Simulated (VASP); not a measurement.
# MgPd (R3m) in VASP: electric field gradients with r2SCAN

Aim: the electric field gradients of MgPd with r2SCAN.

All numbers are computed with VASP 6.6.1; they aren't measurements. Logs are shortened: lines on timing, memory, paths and dates and some standing lists are left out, and cuts for length are marked.

### Step 1. The cell of the first run

The structure is trigonal, space group R3m (No. 160). The conventional cell has a = 4.469 Å, b = 4.469 Å, c = 5.473 Å, α = 90.00°, β = 90.00°, γ = 120.00°. Within 2.6 Å of Mg (site symmetry 3m) lie 4 Pd at 1.92 to 2.58 Å. Pd (site symmetry 3m) has 4 Mg at 1.92 to 2.58 Å within 2.6 Å.

### Step 2. Electric field gradients, r2SCAN (shortest bond scaled by 0.7)

Contents of POSCAR:

```
MgPd
1.0
    3.1600000000      0.0000000000      0.0000000000
    0.0000000000      3.1600000000      0.0000000000
    0.0000000000      0.0000000000      3.1600000000
Mg Pd
1 1
Direct
   -0.0750000000     -0.0750000000     -0.0750000000
    0.5750000000      0.5750000000      0.5750000000
```

Contents of INCAR.step1:

```
ALGO = Normal ; EDIFF = 1E-5
ENCUT = 580 ; GGA = PE
GGA_COMPAT = F ; ISMEAR = -1
LASPH = T ; LCHARG = F
LREAL = F ; LWAVE = T
NBANDS = 21 ; NELM = 120
PREC = Accurate ; SIGMA = 0.05
```

Contents of INCAR.step2:

```
ALGO = Normal ; EDIFF = 1E-8
ENCUT = 580 ; GGA_COMPAT = F
ISIF = 2 ; ISMEAR = -1
ISTART = 1 ; LASPH = T
LCHARG = F ; LEFG = T
LMIXTAU = T ; LREAL = F
LWAVE = F ; METAGGA = R2SCAN
NBANDS = 21 ; NELM = 120
PREC = Accurate ; SIGMA = 0.05
```

Contents of KPOINTS:

```
k-points
0
Gamma
  10 10 10
```

Potentials or basis: VASP PAW PBE potentials, release 64 (Mg_sv, Pd_sv_GW).

Run with:

```
$ cat potpaw_PBE.64/Mg_sv/POTCAR potpaw_PBE.64/Pd_sv_GW/POTCAR > POTCAR
$ cp INCAR.step1 INCAR
$ mpirun -np 1 vasp_std > vasp.out
$ cp INCAR.step2 INCAR
$ mpirun -np 1 vasp_std > vasp.out
```

OUTCAR:

```text
EDIFF = 1E-8
   ENCUT = 580
   ISIF = 2
   ISMEAR = -1
   ISTART = 1
   LASPH = T
   LREAL = F
   METAGGA = R2SCAN
   NELM = 120
   PREC = Accurate

 ion  position               nearest neighbor table
   1  0.925  0.925  0.925-   2 1.92
   2  0.575  0.575  0.575-   1 1.92

  LATTYP: Found a simple cubic cell.
 ALAT       =     3.1600000000

  Lattice vectors:

 A1 = (   3.1600000000,   0.0000000000,   0.0000000000)
 A2 = (   0.0000000000,   3.1600000000,   0.0000000000)
 A3 = (   0.0000000000,   0.0000000000,   3.1600000000)

Analysis of symmetry for initial positions (statically):
=====================================================================
 Subroutine PRICEL returns:
 Original cell was already a primitive cell.

 Routine SETGRP: Setting up the symmetry group for a
 simple cubic supercell.

 Subroutine GETGRP returns: Found  6 space group operations
 (whereof  6 operations were pure point group operations)
 out of a pool of 48 trial point group operations.

The static configuration has the point symmetry C_3v.

Analysis of symmetry for dynamics (positions and initial velocities):
=====================================================================
 Subroutine PRICEL returns:
 Original cell was already a primitive cell.

 Routine SETGRP: Setting up the symmetry group for a
 simple cubic supercell.

 Subroutine GETGRP returns: Found  6 space group operations
 (whereof  6 operations were pure point group operations)
 out of a pool of 48 trial point group operations.

The dynamic configuration has the point symmetry C_3v.

 Subroutine INISYM returns: Found  6 space group operations
 (whereof  6 operations are pure point group operations),
 and found     1 'primitive' translations

----------------------------------------------------------------------------------------

                                     Primitive cell

  volume of cell :      31.5545

  direct lattice vectors                    reciprocal lattice vectors
     3.160000000  0.000000000  0.000000000     0.316455696  0.000000000  0.000000000
     0.000000000  3.160000000  0.000000000     0.000000000  0.316455696  0.000000000
     0.000000000  0.000000000  3.160000000     0.000000000  0.000000000  0.316455696

  length of vectors
     3.160000000  3.160000000  3.160000000     0.316455696  0.316455696  0.316455696

  position of ions in fractional coordinates (direct lattice)
     0.925000000  0.925000000  0.925000000
     0.575000000  0.575000000  0.575000000

  ion indices of the primitive-cell ions
   primitive index   ion index
                 1           1
                 2           2

----------------------------------------------------------------------------------------

 KPOINTS: k-points

Automatic generation of k-mesh.
 Grid dimensions read from file:
 generate k-points for:   10   10   10

 Generating k-lattice:

  Cartesian coordinates                     Fractional coordinates (reciprocal lattice)
     0.031645570  0.000000000  0.000000000     0.100000000  0.000000000  0.000000000
     0.000000000  0.031645570  0.000000000     0.000000000  0.100000000  0.000000000
     0.000000000  0.000000000  0.031645570     0.000000000  0.000000000  0.100000000

  Length of vectors
     0.031645570  0.031645570  0.031645570

  Shift w.r.t. Gamma in fractional coordinates (k-lattice)
     0.000000000  0.000000000  0.000000000

 Subroutine IBZKPT returns following result:
 ===========================================

 Found    116 irreducible k-points:

 Following reciprocal coordinates:
            Coordinates               Weight
  0.000000  0.000000  0.000000      1.000000
  0.100000  0.000000  0.000000      6.000000
  0.200000  0.000000  0.000000      6.000000
  0.300000  0.000000  0.000000      6.000000
  0.400000  0.000000  0.000000      6.000000
  0.500000  0.000000  0.000000      3.000000
[... 16 lines left out ...]
  0.300000  0.300000  0.000000      6.000000
 -0.300000  0.300000  0.000000      6.000000
 [... further k-points ...]
   k-points           NKPTS =    116   k-points in BZ     NKDIM =    116   number of bands    NBANDS=     21
   number of dos      NEDOS =    301   number of ions     NIONS =      2
   total plane-waves  NPLWV =  21952
   dimension x,y,z NGX =    28 NGY =   28 NGZ =   28
   dimension x,y,z NGXF=    56 NGYF=   56 NGZF=   56
   ions per type =               1   1
   NGX,Y,Z   is equivalent  to a cutoff of  14.73, 14.73, 14.73 a.u.
   NGXF,Y,Z  is equivalent  to a cutoff of  29.46, 29.46, 29.46 a.u.
 SYSTEM =  unknown system
   PREC   = accura    normal or accurate (medium, high low for compatibility)
   ISTART =      1    job   : 0-new  1-cont  2-samecut
   ICHARG =      0    charge: 1-file 2-atom 10-const
   ISPIN  =      1    spin polarized calculation?
   LNONCOLLINEAR =      F non collinear calculations
   LSORBIT =      F    spin-orbit coupling
   LASPH  =      T    aspherical Exc in radial PAW
   ENCUT  =  580.0 eV  42.63 Ry    6.53 a.u.   6.21  6.21  6.21*2*pi/ulx,y,z
   NELM   =    120;   NELMIN=  2; NELMDL=  0     # of ELM steps
   EDIFF  = 0.1E-07   stopping-criterion for ELM
   LREAL  =      F    real-space projection
   EDIFFG = 0.1E-06   stopping-criterion for IOM
   NSW    =      0    number of steps for IOM
   IBRION =     -1    ionic relax: 0-MD 1-quasi-New 2-CG
   NFREE  =      0    steps in history (QN), initial steepest desc. (CG)
   ISIF   =      2    stress and relaxation
   ISYM   =      2    0-nonsym 1-usesym 2-fastsym
   POTIM  = 0.5000    time-step for ionic-motion
   TEBEG  =    0.0;   TEEND  =   0.0 temperature during run
   PSTRESS=    0.0 pullay stress
   NELECT =      28.0000    total number of electrons
   NUPDOWN=      -1.0000    fix difference up-down
   EMIN   =  10.00;   EMAX   =-10.00  energy-range for DOS
   EFERMI =   0.00;   METHOD = LEGACY
   ISMEAR =    -1;   SIGMA  =   0.05  broadening in eV -4-tet -1-fermi 0-gaus
   EFERMI_NEDOS =   21; number of points for ismear=-14 and -15
   IALGO  =     38    algorithm
   IMIX   =      4    mixing-type and parameters
     AMIX     =   0.40;   BMIX     =  1.00
     AMIX_MAG =   1.60;   BMIX_MAG =  1.00
  volume/ion in A,a.u.               =      15.78       106.47
  Fermi-wavevector in a.u.,A,eV,Ry     =   1.573163  2.972847 33.672273  2.474842
  Thomas-Fermi vector in A             =   2.674489
   LORBIT       =      0    0 simple, 1 ext, 2 COOP (PROOUT), +10 PAW based schemes
   METAGGA = R2SCAN    functional components
   LHFCALC =     F    Hartree Fock is set to
   AEXX    =    0.0000 exact exchange contribution
   IVDW    =     0    specifies the selected vdW correction
   LEPSILON=     F    determine dielectric tensor
   LRPA    =     F    only Hartree local field effects (RPA)
 non-spin polarized calculation
  energy-cutoff  :      580.00
  volume of cell :       31.55
 maximum number of plane-waves:      1024
 NGX is ok and might be reduce to    28
   NGX = 13   NGY = 13   NGZ = 13

 number of electron      28.0000001 magnetization

 Free energy of the ion-electron system (eV)
  ---------------------------------------------------
  ext. energy  EPLUGINS =         0.00000000
  ---------------------------------------------------
  free energy    TOTEN  =       -24.53897516 eV

  energy without entropy =      -24.53390301  energy(sigma->0) =      -24.53643909

 E-fermi :   5.9762     XC(G=0): -12.2462

 val. band max:        5.9529210923   @ k =   0.5000   0.4000   0.0000
 cond. band min:       5.9855350365   @ k =  -0.4000   0.4000   0.3000
 fundamental gap:      0.0326139441
 Fermi energy:         5.9762434269

 k-point     1 :       0.0000    0.0000    0.0000
  band No.  band energies     occupation
      1     -81.0966      2.00000
      2     -72.3355      2.00000
      3     -46.2918      2.00000
      4     -45.9462      2.00000
      5     -45.9462      2.00000
      6     -37.5413      2.00000
[... 13 lines left out ...]
     20      19.2712      0.00000
     21      24.8375      0.00000

 k-point     2 :       0.1000    0.0000    0.0000
  band No.  band energies     occupation
      1     -81.0963      2.00000
      2     -72.3350      2.00000
      3     -46.2930      2.00000
      4     -45.9493      2.00000
      5     -45.9456      2.00000
      6     -37.5419      2.00000
[... 520 lines left out ...]
 k-point    24 :      -0.3000    0.3000    0.0000
  band No.  band energies     occupation
      1     -81.0921      2.00000
      2     -72.3344      2.00000
      3     -46.3133      2.00000
      4     -45.9809      2.00000
      5     -45.9524      2.00000
      6     -37.5468      2.00000
[... 13 lines left out ...]
     20      21.7389      0.00000
     21      22.9367      0.00000

 [... further k-points ...]

------------------------ aborting loop because EDIFF is reached ----------------------------------------

  FORCE on cell =-STRESS in cart. coord.  units (eV):
  Direction    XX          YY          ZZ          XY          YZ          ZX
  --------------------------------------------------------------------------------------
  -------------------------------------------------------------------------------------
  Total        6.0155010      6.0155010      6.0155010      5.1697219      5.1697219      5.1697219
  in kB      305.4366412    305.4366412    305.4366412    262.4922698    262.4922698    262.4922698
  external PRESSURE =     305.4366412 kB  Pullay stress =       0.0000000 kB

 VOLUME and BASIS-vectors are now :
 -----------------------------------------------------------------------------
  energy-cutoff  :      580.00
  volume of cell :       31.55
      direct lattice vectors                 reciprocal lattice vectors
     3.160000000  0.000000000  0.000000000     0.316455696  0.000000000  0.000000000
     0.000000000  3.160000000  0.000000000     0.000000000  0.316455696  0.000000000
     0.000000000  0.000000000  3.160000000     0.000000000  0.000000000  0.316455696

 POSITION                                       TOTAL-FORCE (eV/Angst)
 -----------------------------------------------------------------------------------
      2.92300      2.92300      2.92300         5.755221      5.755221      5.755221
      1.81700      1.81700      1.81700        -5.755221     -5.755221     -5.755221
 -----------------------------------------------------------------------------------
    total drift:                               -0.012495     -0.012495     -0.012488

  FREE ENERGIE OF THE ION-ELECTRON SYSTEM (eV)
  ---------------------------------------------------
  free  energy   TOTEN  =       -24.5389751583 eV

  energy  without entropy=      -24.5339030141  energy(sigma->0) =      -24.53643909

 Electric field gradients (V/A^2)
---------------------------------------------------------------------
 ion       V_xx      V_yy      V_zz      V_xy      V_xz      V_yz
---------------------------------------------------------------------
   1       0.000     0.000     0.000     2.806     2.806     2.806
   2      -0.000     0.000     0.000    41.222    41.222    41.222
---------------------------------------------------------------------

 Electric field gradients after diagonalization (V/A^2)
 (convention: |V_zz| > |V_xx| > |V_yy|)
----------------------------------------------------------------------
 ion       V_xx      V_yy      V_zz     asymmetry (V_yy - V_xx)/ V_zz
----------------------------------------------------------------------
   1      -2.806    -2.806     5.613       0.000
   2     -41.222   -41.222    82.443       0.000
----------------------------------------------------------------------

           NMR quadrupolar parameters

 Cq : quadrupolar parameter    Cq=e*Q*V_zz/h
 eta: asymmetry parameters     (V_yy - V_xx)/ V_zz
 Q  : nuclear electric quadrupole moment in mb (millibarn)
----------------------------------------------------------------------
 ion       Cq(MHz)       eta       Q (mb)
----------------------------------------------------------------------
   1       0.014       0.000       1.000
   2       0.199       0.000       1.000
----------------------------------------------------------------------
```

Run time: 4.4 min. Hardware: 1 thread of Intel Xeon 6975P-C (Granite Rapids), shared host; peak memory 0.26 GiB.

What came out:

```
Free energy                             : -24.5390 eV
Pressure                                : 30.5 GPa
Largest force                           : 9.968 eV/Å
Band gap on the k mesh                  : zero (bands 14 and 15 overlap by 3.98 eV)
Largest electric field gradient by atom : Mg +5.6; Pd +82.4 V/Å²
```

Forces on the atoms (eV/Å):
```
Mg   5.755  5.755  5.755
Pd  -5.755 -5.755 -5.755
```

Electric field gradients, principal values (V/Å²):
```
atom    least   middle  greatest (by size)
1 Mg   -2.806   -2.806               5.613
2 Pd  -41.222  -41.222              82.443
```

Caveat: the cell differs from its parent crystal (shortest bond scaled by 0.7); the cutoff is under 1.25 times the usual one of these potentials, so pressure, stress and relaxed cells hold a basis-set (Pulay) error; atoms lie so close that the PAW spheres overlap strongly, which falsifies energies and pressures; the cell stands under pressure; without QUAD_EFG the Cq values of the log hold for a quadrupole moment of 1 mb, not for the nuclei; the PAW data sets were made with another functional, which shifts forces and pressure a little.

The gap in the log of VASP goes by the Fermi energy; the results here count the filled bands.

A closer look at the VASP input:

A setting needs another look in the VASP run above. ENCUT = 580 eV leaves little margin over the default cutoff (ENMAX) of the Mg_sv potential. An incomplete basis shows most in the stress, where it acts as a false pressure (Pulay stress), and so also in a relaxed cell. The usual choice for stresses is about 1.3 times the largest ENMAX.

The run was repeated with this line in the INCAR, and nothing else changed:

```
ENCUT = 650
```

|  | first run | second run |
| --- | --- | --- |
| pressure (GPa) | 30.54 | 31.08 |
| largest force on an atom (eV/Å) | 9.968 | 9.966 |

With the change the pressure rises by 0.54 GPa. As far as this setting goes, the second run's values are the better ones. The other settings and the input cell are as before, and weren't tested.

Both runs used VASP 6.6.1, the later one in a build with local bug fixes that don't change this comparison. The second took 218 s on one core of an Intel Xeon 6975P-C, on a shared host.
